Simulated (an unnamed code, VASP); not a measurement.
# Cross-check of OsAu (Au-Os-Os-Au stack, (100) layers) between VASP and the unnamed code, part 2 of 3

One calculation is typed for both programs; each brings its own data sets. How far apart do they land? The cell is taken from a series of runs on this material, whose earlier steps may have relaxed, scaled, displaced or heated it; both programs get it as it stands.

VASP 6.6.1 and the unnamed code.

So far: Starting point; the unnamed code: zone-centre phonons, LDA.

**3. VASP: zone-centre phonons, LDA**

Level of this step: LDA; plane waves and PAW (Au, Os) (VASP).

The same cell, functional (in two slightly different forms), mesh and smearing now go to VASP, with its own data sets.

Lines of VASP's logs that name or quote its potential files are left out.

INCAR reads:

```
SYSTEM = OsAu
PREC = Accurate
ENCUT = 600
EDIFF = 1E-08
NELM = 120
ISMEAR = 1
SIGMA = 0.2
LREAL = .FALSE.
ALGO = Normal
GGA = CA
NBANDS = 25
LASPH = .TRUE.
LORBIT = 11
LWAVE = .FALSE.
LCHARG = .FALSE.
ISIF = 2
LDIPOL = .TRUE.
IDIPOL = 3
DIPOL = 0.5 0.5 0.237
LVHAR = .TRUE.
IBRION = 8
GGA_COMPAT = .FALSE.
NELMDL = -8
KPAR = 2
```

POSCAR reads:

```
OsAu
1.0
    2.7224616900      0.0000000000      0.0000000000
    0.0000000000      2.7224616900      0.0000000000
    0.0000000000      0.0000000000     35.2952772987
Au Os
2 2
Direct
    0.0000000000      0.0000000000      0.1545965085
    0.5000000000      0.5000000000      0.3199043676
    0.5000000000      0.5000000000      0.2134924009
    0.0000000000      0.0000000000      0.2610084752
```

KPOINTS reads:

```
Automatic mesh
0
Gamma
6 6 1
0 0 0
```

The projector-augmented-wave data sets are Au and Os (LDA family, release 64).

Command:

```bash
mpirun -np 2 vasp_std
```

The program printed:

```text
[banner, memory and clock lines left out]
running    2 mpi-ranks, on    1 nodes
 distrk:  each k-point on    1 cores,    2 groups
 distr:  one band on    1 cores,    1 groups

 POSCAR found type information on POSCAR AuOs
 POSCAR found :  2 types and       4 ions
 LDA part: xc-table for (Slater(with rela. corr.)+CA(PZ))
 , standard interpolation
 POSCAR, INCAR and KPOINTS ok, starting setup
 FFT: planning ... GRIDC
 FFT: planning ... GRID_SOFT
 FFT: planning ... GRID
 WAVECAR not read
 entering main loop
       N       E                     dE             d eps       ncg     rms          rms(c)
DAV:   1     0.293833125468E+03    0.29383E+03   -0.15885E+04   516   0.134E+03
DAV:   2    -0.117663244017E+02   -0.30560E+03   -0.28977E+03   685   0.306E+02
DAV:   3    -0.338791676028E+02   -0.22113E+02   -0.21200E+02   635   0.813E+01
DAV:   4    -0.344389692665E+02   -0.55980E+00   -0.55509E+00   620   0.141E+01
DAV:   5    -0.344523300027E+02   -0.13361E-01   -0.13342E-01   676   0.178E+00
DAV:   6    -0.344525622080E+02   -0.23221E-03   -0.23217E-03   685   0.218E-01
DAV:   7    -0.344525712472E+02   -0.90392E-05   -0.90390E-05   685   0.338E-02
DAV:   8    -0.344525716975E+02   -0.45038E-06   -0.45033E-06   676   0.509E-03    0.356E+01
DAV:   9    -0.326287214870E+02    0.18239E+01   -0.10257E+01   604   0.293E+01    0.214E+01
DAV:  10    -0.349771327830E+02   -0.23484E+01   -0.22376E+01   726   0.454E+01    0.936E+00
DAV:  11    -0.320980255858E+02    0.28791E+01   -0.21411E+01   701   0.446E+01    0.476E+00
DAV:  12    -0.318938455198E+02    0.20418E+00   -0.19122E+00   540   0.965E+00    0.237E+00
DAV:  13    -0.318381526407E+02    0.55693E-01   -0.18454E-01   621   0.373E+00    0.107E+00
DAV:  14    -0.318295799245E+02    0.85727E-02   -0.49632E-02   685   0.151E+00    0.364E-01
[...]
DAV:  25    -0.318282416066E+02   -0.45541E-06   -0.16234E-08   414   0.683E-04    0.408E-04
DAV:  26    -0.318282421773E+02   -0.57070E-06   -0.13091E-08   367   0.607E-04    0.264E-04
DAV:  27    -0.318282423814E+02   -0.20418E-06   -0.42618E-09   361   0.251E-04    0.879E-05
DAV:  28    -0.318282424971E+02   -0.11562E-06   -0.10840E-09   317   0.191E-04    0.185E-04
DAV:  29    -0.318282425398E+02   -0.42698E-07   -0.19012E-10   334   0.160E-04    0.146E-05
DAV:  30    -0.318282425586E+02   -0.18812E-07    0.15027E-10   310   0.516E-05    0.150E-05
DAV:  31    -0.318282425739E+02   -0.15365E-07    0.15845E-10   308   0.428E-05    0.222E-05
DAV:  32    -0.318282425766E+02   -0.26234E-08    0.25044E-10   262   0.180E-05
   1 F= -.31828243E+02 E0= -.31830829E+02  d E =0.775923E-02
 Linear response reoptimize wavefunctions to high precision
DAV:   1    -0.318282425774E+02   -0.82946E-09    0.25992E-10   260   0.103E-05
DAV:   2    -0.318282425774E+02    0.00000E+00    0.25328E-10   259   0.579E-06
 Linear response DOF=           4
 Linear response progress:
  Degree of freedom:   1/  4
       N       E                     dE             d eps       ncg     rms          rms(c)
RMM:   1    -0.271367827594E+00   -0.27137E+00   -0.22944E-01  1349   0.313E+00
RMM:   2    -0.270144247473E+00    0.12236E-02   -0.33027E-03  1205   0.398E-01    0.103E-01
RMM:   3    -0.269551536926E+00    0.59271E-03   -0.37424E-04  1171   0.104E-01    0.543E-02
RMM:   4    -0.269247382567E+00    0.30415E-03   -0.47474E-04  1238   0.104E-01    0.175E-02
RMM:   5    -0.269251459255E+00   -0.40767E-05   -0.14331E-05  1283   0.226E-02    0.244E-02
RMM:   6    -0.269224315681E+00    0.27144E-04   -0.14801E-05  1230   0.191E-02    0.586E-03
RMM:   7    -0.269182470708E+00    0.41845E-04   -0.26308E-06  1243   0.845E-03    0.142E-03
RMM:   8    -0.269178929818E+00    0.35409E-05   -0.14215E-07  1316   0.182E-03    0.857E-04
RMM:   9    -0.269173649318E+00    0.52805E-05   -0.39038E-08  1284   0.847E-04    0.269E-04
RMM:  10    -0.269171203865E+00    0.24455E-05   -0.18445E-08  1334   0.366E-04    0.146E-04
RMM:  11    -0.269170655928E+00    0.54794E-06   -0.12970E-07  1331   0.136E-04    0.450E-05
RMM:  12    -0.269170487673E+00    0.16825E-06   -0.31693E-07  1346   0.435E-05    0.159E-05
RMM:  13    -0.269170433008E+00    0.54665E-07    0.58272E-09  1369   0.132E-05    0.697E-06
RMM:  14    -0.269170440705E+00   -0.76969E-08   -0.79301E-09  1323   0.520E-06    0.310E-06
 first order change of Fermi-energy  -0.25967E-02
 force on displaced ion       1 direction 1 :  -2.055   0.000  -0.001
 Linear response progress:
  Degree of freedom:   2/  4
       N       E                     dE             d eps       ncg     rms          rms(c)
RMM:   1    -0.115704268959E+01   -0.11570E+01   -0.25457E+00  1439   0.834E+00
RMM:   2    -0.463980782222E+00    0.69306E+00   -0.48459E-03   786   0.256E+00    0.232E+00
RMM:   3    -0.310627230550E+01   -0.26423E+01   -0.17174E+00   971   0.500E+00    0.121E+01
RMM:   4    -0.373346022364E+00    0.27329E+01   -0.11110E+00   930   0.401E+00    0.996E-01
RMM:   5    -0.345283313172E+00    0.28063E-01   -0.22775E-02   753   0.797E-01    0.568E-01
RMM:   6    -0.339671819585E+00    0.56115E-02   -0.49816E-03   820   0.280E-01    0.159E-01
RMM:   7    -0.339900554347E+00   -0.22873E-03   -0.21354E-04   804   0.779E-02    0.462E-02
RMM:   8    -0.340032101885E+00   -0.13155E-03   -0.58379E-05   806   0.345E-02    0.193E-02
RMM:   9    -0.340048412666E+00   -0.16311E-04   -0.82342E-06   818   0.143E-02    0.105E-02
RMM:  10    -0.340136960144E+00   -0.88547E-04   -0.56833E-06   808   0.892E-03    0.638E-03
RMM:  11    -0.340199900574E+00   -0.62940E-04   -0.34945E-06   836   0.431E-03    0.580E-03
RMM:  12    -0.340262943724E+00   -0.63043E-04   -0.34613E-06   862   0.405E-03    0.186E-03
RMM:  13    -0.340315553560E+00   -0.52610E-04   -0.34685E-06   880   0.325E-03    0.942E-04
RMM:  14    -0.340338100373E+00   -0.22547E-04   -0.28027E-06   862   0.160E-03    0.771E-04
[...]
RMM:  18    -0.340348135587E+00    0.67872E-06   -0.61302E-07   873   0.148E-04    0.129E-04
RMM:  19    -0.340346721255E+00    0.14143E-05   -0.18759E-07   874   0.117E-04    0.454E-05
RMM:  20    -0.340345944177E+00    0.77708E-06   -0.18756E-07   856   0.595E-05    0.354E-05
RMM:  21    -0.340345434823E+00    0.50935E-06   -0.31863E-08   842   0.304E-05    0.208E-05
RMM:  22    -0.340345200291E+00    0.23453E-06   -0.56629E-08   827   0.196E-05    0.678E-06
RMM:  23    -0.340345054654E+00    0.14564E-06   -0.26499E-08   823   0.150E-05    0.235E-06
RMM:  24    -0.340345030169E+00    0.24485E-07   -0.19778E-08   725   0.477E-06    0.618E-07
RMM:  25    -0.340345034900E+00   -0.47317E-08   -0.49117E-09   686   0.367E-06    0.367E-07
 first order change of Fermi-energy   0.42830E+00
 force on displaced ion       1 direction 3 :  -0.000   0.000  -8.352
 Linear response progress:
  Degree of freedom:   3/  4
       N       E                     dE             d eps       ncg     rms          rms(c)
RMM:   1    -0.208591764252E+00   -0.20859E+00   -0.13272E-01  1353   0.208E+00
RMM:   2    -0.202396576889E+00    0.61952E-02   -0.29779E-03  1158   0.481E-01    0.152E-01
RMM:   3    -0.201577480453E+00    0.81910E-03   -0.56390E-04  1199   0.120E-01    0.858E-02
RMM:   4    -0.201249297512E+00    0.32818E-03   -0.63403E-04  1209   0.134E-01    0.237E-02
RMM:   5    -0.201260818202E+00   -0.11521E-04    0.77832E-06  1296   0.223E-02    0.232E-02
RMM:   6    -0.201303008656E+00   -0.42190E-04   -0.20941E-05  1223   0.144E-02    0.395E-03
RMM:   7    -0.201303466654E+00   -0.45800E-06   -0.31275E-06  1306   0.475E-03    0.204E-03
RMM:   8    -0.201299873199E+00    0.35935E-05    0.70173E-07  1306   0.173E-03    0.769E-04
RMM:   9    -0.201293708150E+00    0.61650E-05    0.77881E-07  1312   0.885E-04    0.521E-04
RMM:  10    -0.201293270336E+00    0.43781E-06   -0.49839E-07  1338   0.309E-04    0.160E-04
RMM:  11    -0.201293090442E+00    0.17989E-06   -0.18269E-07  1368   0.117E-04    0.845E-05
RMM:  12    -0.201292938656E+00    0.15179E-06    0.44028E-07  1329   0.613E-05    0.102E-05
RMM:  13    -0.201292947321E+00   -0.86643E-08    0.25400E-07  1382   0.138E-05    0.447E-06
RMM:  14    -0.201292946129E+00    0.11920E-08    0.74628E-08  1271   0.422E-06    0.275E-06
 first order change of Fermi-energy   0.21666E-02
 force on displaced ion       3 direction 1 : -14.431   0.000  -0.007
 Linear response progress:
  Degree of freedom:   4/  4
       N       E                     dE             d eps       ncg     rms          rms(c)
RMM:   1    -0.680473818514E+00   -0.68047E+00   -0.14699E+00  1432   0.574E+00
RMM:   2    -0.338712961426E+00    0.34176E+00   -0.32435E-02   777   0.192E+00    0.160E+00
RMM:   3    -0.173413151146E+01   -0.13954E+01   -0.94667E-01   967   0.366E+00    0.901E+00
RMM:   4    -0.301695227181E+00    0.14324E+01   -0.57731E-01   886   0.279E+00    0.113E+00
RMM:   5    -0.280740346362E+00    0.20955E-01   -0.13648E-02   757   0.570E-01    0.810E-01
RMM:   6    -0.271400849733E+00    0.93395E-02   -0.76972E-03   829   0.352E-01    0.190E-01
RMM:   7    -0.271428845695E+00   -0.27996E-04   -0.34060E-04   792   0.991E-02    0.328E-02
RMM:   8    -0.271489014914E+00   -0.60169E-04   -0.28044E-05   811   0.233E-02    0.160E-02
RMM:   9    -0.271517127166E+00   -0.28112E-04   -0.70358E-06   815   0.111E-02    0.116E-02
RMM:  10    -0.271522404157E+00   -0.52770E-05   -0.38410E-06   819   0.756E-03    0.458E-03
RMM:  11    -0.271547460967E+00   -0.25057E-04   -0.14567E-06   824   0.352E-03    0.388E-03
RMM:  12    -0.271582634791E+00   -0.35174E-04   -0.17904E-06   839   0.290E-03    0.117E-03
RMM:  13    -0.271610625285E+00   -0.27990E-04   -0.13526E-06   863   0.209E-03    0.752E-04
RMM:  14    -0.271626250496E+00   -0.15625E-04   -0.15065E-06   860   0.122E-03    0.677E-04
[...]
RMM:  18    -0.271634181442E+00    0.54987E-06    0.80079E-10   867   0.102E-04    0.472E-05
RMM:  19    -0.271632994714E+00    0.11867E-05    0.37153E-08   880   0.112E-04    0.430E-05
RMM:  20    -0.271632525348E+00    0.46937E-06   -0.23732E-08   845   0.329E-05    0.217E-05
RMM:  21    -0.271632224586E+00    0.30076E-06   -0.91971E-09   829   0.215E-05    0.902E-06
RMM:  22    -0.271632041119E+00    0.18347E-06   -0.84500E-09   789   0.157E-05    0.289E-06
RMM:  23    -0.271631998241E+00    0.42877E-07   -0.21552E-09   718   0.554E-06    0.972E-07
RMM:  24    -0.271631981994E+00    0.16247E-07   -0.18677E-09   688   0.368E-06    0.308E-07
RMM:  25    -0.271631982790E+00   -0.79571E-09   -0.22587E-09   442   0.182E-06    0.269E-07
 first order change of Fermi-energy  -0.11289E+01
 force on displaced ion       3 direction 3 :  -0.000   0.000 -21.746
 Linear response finished
```

Hardware: 2 MPI ranks of Intel Xeon Platinum 8559C (Emerald Rapids), shared host.

**Rerun: the dipole correction in a response run**

The input of VASP's phonon run in step 3 combines linear response (IBRION = 8) with the dipole correction (LDIPOL). VASP doesn't warn of that, but in this version the combination can spoil the modes that move atoms along the normal. The modes show it: a free slab can be moved in any direction at no cost, so three of them must be zero, yet only two lie within 10 cm⁻¹ of zero.

The rerun leaves the dipole correction out. Changes to INCAR:

```diff
-LDIPOL = .TRUE.
-IDIPOL = 3
-DIPOL = 0.5 0.5 0.237
-LVHAR = .TRUE.
```

The runs of the test:

| run | LDIPOL |
| --- | --- |
| first run | on |
| rerun | off |
| finite displacements | on |

The modes in cm⁻¹, with imaginary ones negative and each column sorted, so that a row need not be the same vibration throughout:

| no. | first run | rerun | finite displacements |
| --- | --- | --- | --- |
| 1 | -17.4 | -0.1 | 0.0 |
| 2 | -0.1 | -0.1 | 0.0 |
| 3 | -0.1 | 0.0 | 0.0 |
| 4 | 53.0 | 53.1 | 53.0 |
| 5 | 53.0 | 53.1 | 53.0 |
| 6 | 75.0 | 75.0 | 74.8 |
| 7 | 75.0 | 75.0 | 74.8 |
| 8 | 92.4 | 93.0 | 92.9 |
| 9 | 146.2 | 142.7 | 142.8 |
| 10 | 196.2 | 196.2 | 196.4 |
| 11 | 196.2 | 196.2 | 196.4 |
| 12 | 235.8 | 235.8 | 233.6 |

Finite displacements (IBRION = 6) are an independent check, and do work with the dipole correction. Row by row, the rerun and that check differ by at most 2.3 cm⁻¹. Differences are taken before rounding. The first run was on 2 MPI ranks of Intel Xeon Platinum 8559C (Emerald Rapids), shared host. The new runs used another build of VASP 6.6.1, on 2 MPI ranks of AMD EPYC (Zen 3) in a virtual machine, shared host.

Row by row, the first run and the rerun differ most at no. 1 (-17.4 against -0.1 cm⁻¹). The new values replace the first ones. The other numbers above are still those of the first settings.

(Part 2 of 3 ends here.)

[Lines on the potential files, build, host, timing and source positions are cut from VASP's logs without a mark.]

[Logs are printed without paths, hosts, clocks, repeated set-up lines and the standing remarks that a program may print on its own settings, such as how far it seeks lower states.]

[Hosts, paths, dates, database ids (printed as entryN), source tags and the programs' standing remarks are cut or masked in the printed files.]

[VASP runs that did not converge can be left out without a line of their own.]
